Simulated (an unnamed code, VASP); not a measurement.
One calculation of SrH12Br2O6, two programs

```
Sr H Br O
1.0
     8.20400    0.00000    0.00000
    -4.10200    7.10487    0.00000
     0.00000    0.00000    4.15900
Sr H Br O
1 12 2 6
Direct
  0.00000 0.00000 0.00000
  0.09586 0.43318 0.90563
  0.56682 0.66268 0.90563
  0.33732 0.90414 0.90563
  0.43318 0.09586 0.09437
  0.66268 0.56682 0.09437
  0.90414 0.33732 0.09437
  0.34467 0.23560 0.51358
  0.76440 0.10907 0.51358
  0.89093 0.65533 0.51358
  0.23560 0.34467 0.48642
  0.10907 0.76440 0.48642
  0.65533 0.89093 0.48642
  0.33333 0.66667 0.58471
  0.66667 0.33333 0.41529
  0.78389 0.00000 0.50000
  0.00000 0.78389 0.50000
  0.21611 0.21611 0.50000
  0.31325 0.00000 0.00000
  0.00000 0.31325 0.00000
  0.68675 0.68675 0.00000
```

Alike in both runs: functional PBE; k mesh 3 × 3 × 5; occupations fermi-dirac, width 0.02 eV; no spin polarisation.

The unnamed code relaxed the structure, and its values are those at the end. VASP's run is a single point on that final structure, the one shown.

|  | VASP | unnamed code |
| --- | --- | --- |
| version | VASP 6.6.1 | unnamed code |
| potentials or method | VASP PAW PBE potentials, release 64 (Sr_sv, H_h, Br, O_h) | plane-wave PAW, scalar-relativistic |
| plane-wave cutoff (eV) | 1340 | 420 |
| valence electrons in the cell | 72 | 72 |

VASP gave:

| Quantity | Value |
| --- | --- |
| gap on the k mesh at the Fermi level (eV) | 4.25 |
| pressure (GPa) | 0.5 |
| rms of the force components (eV/Å) | 0.010 |

Estimate the unnamed code's values.

gap on the k mesh at the Fermi level (eV): 4.24; pressure (GPa): 0.9; rms of the force components (eV/Å): 0.003.

The functional is the same, so the differences come from potentials, cutoffs and numerics. The unnamed code's warnings: stress scf threshold loose.

A closer look at the VASP input:

A setting needs another look in the VASP run above. LREAL = Auto evaluates the projectors on a real-space grid. That approximation is meant to save time in large cells, and LREAL = .FALSE. avoids its error.

The run was repeated with this line in the INCAR, and nothing else changed:

```
LREAL = .FALSE.
```

|  | first run | second run |
| --- | --- | --- |
| energy per atom, σ → 0 (eV) | -4.8000 | -4.7977 |
| pressure (GPa) | 0.53 | 0.84 |
| gap on the k mesh (eV) | 4.25 | 4.25 |
| largest force on an atom (eV/Å) | 0.037 | 0.019 |

With the change the pressure rises by 0.31 GPa and the energy per atom rises by 0.0023 eV. As far as this setting goes, the second run's values are the better ones. The other settings and the input cell are as before, and weren't tested.

Both runs used VASP 6.6.1, the later one in a build with local bug fixes that don't change this comparison.

Launch commands:

- VASP: `mpirun -np 1 vasp_std > vasp.out`
- unnamed code: `dft run input.yaml --threads 2 --pin off --max-ram 5120MiB --backend cpu --events-out ev --progress --plain --runs-dir out`
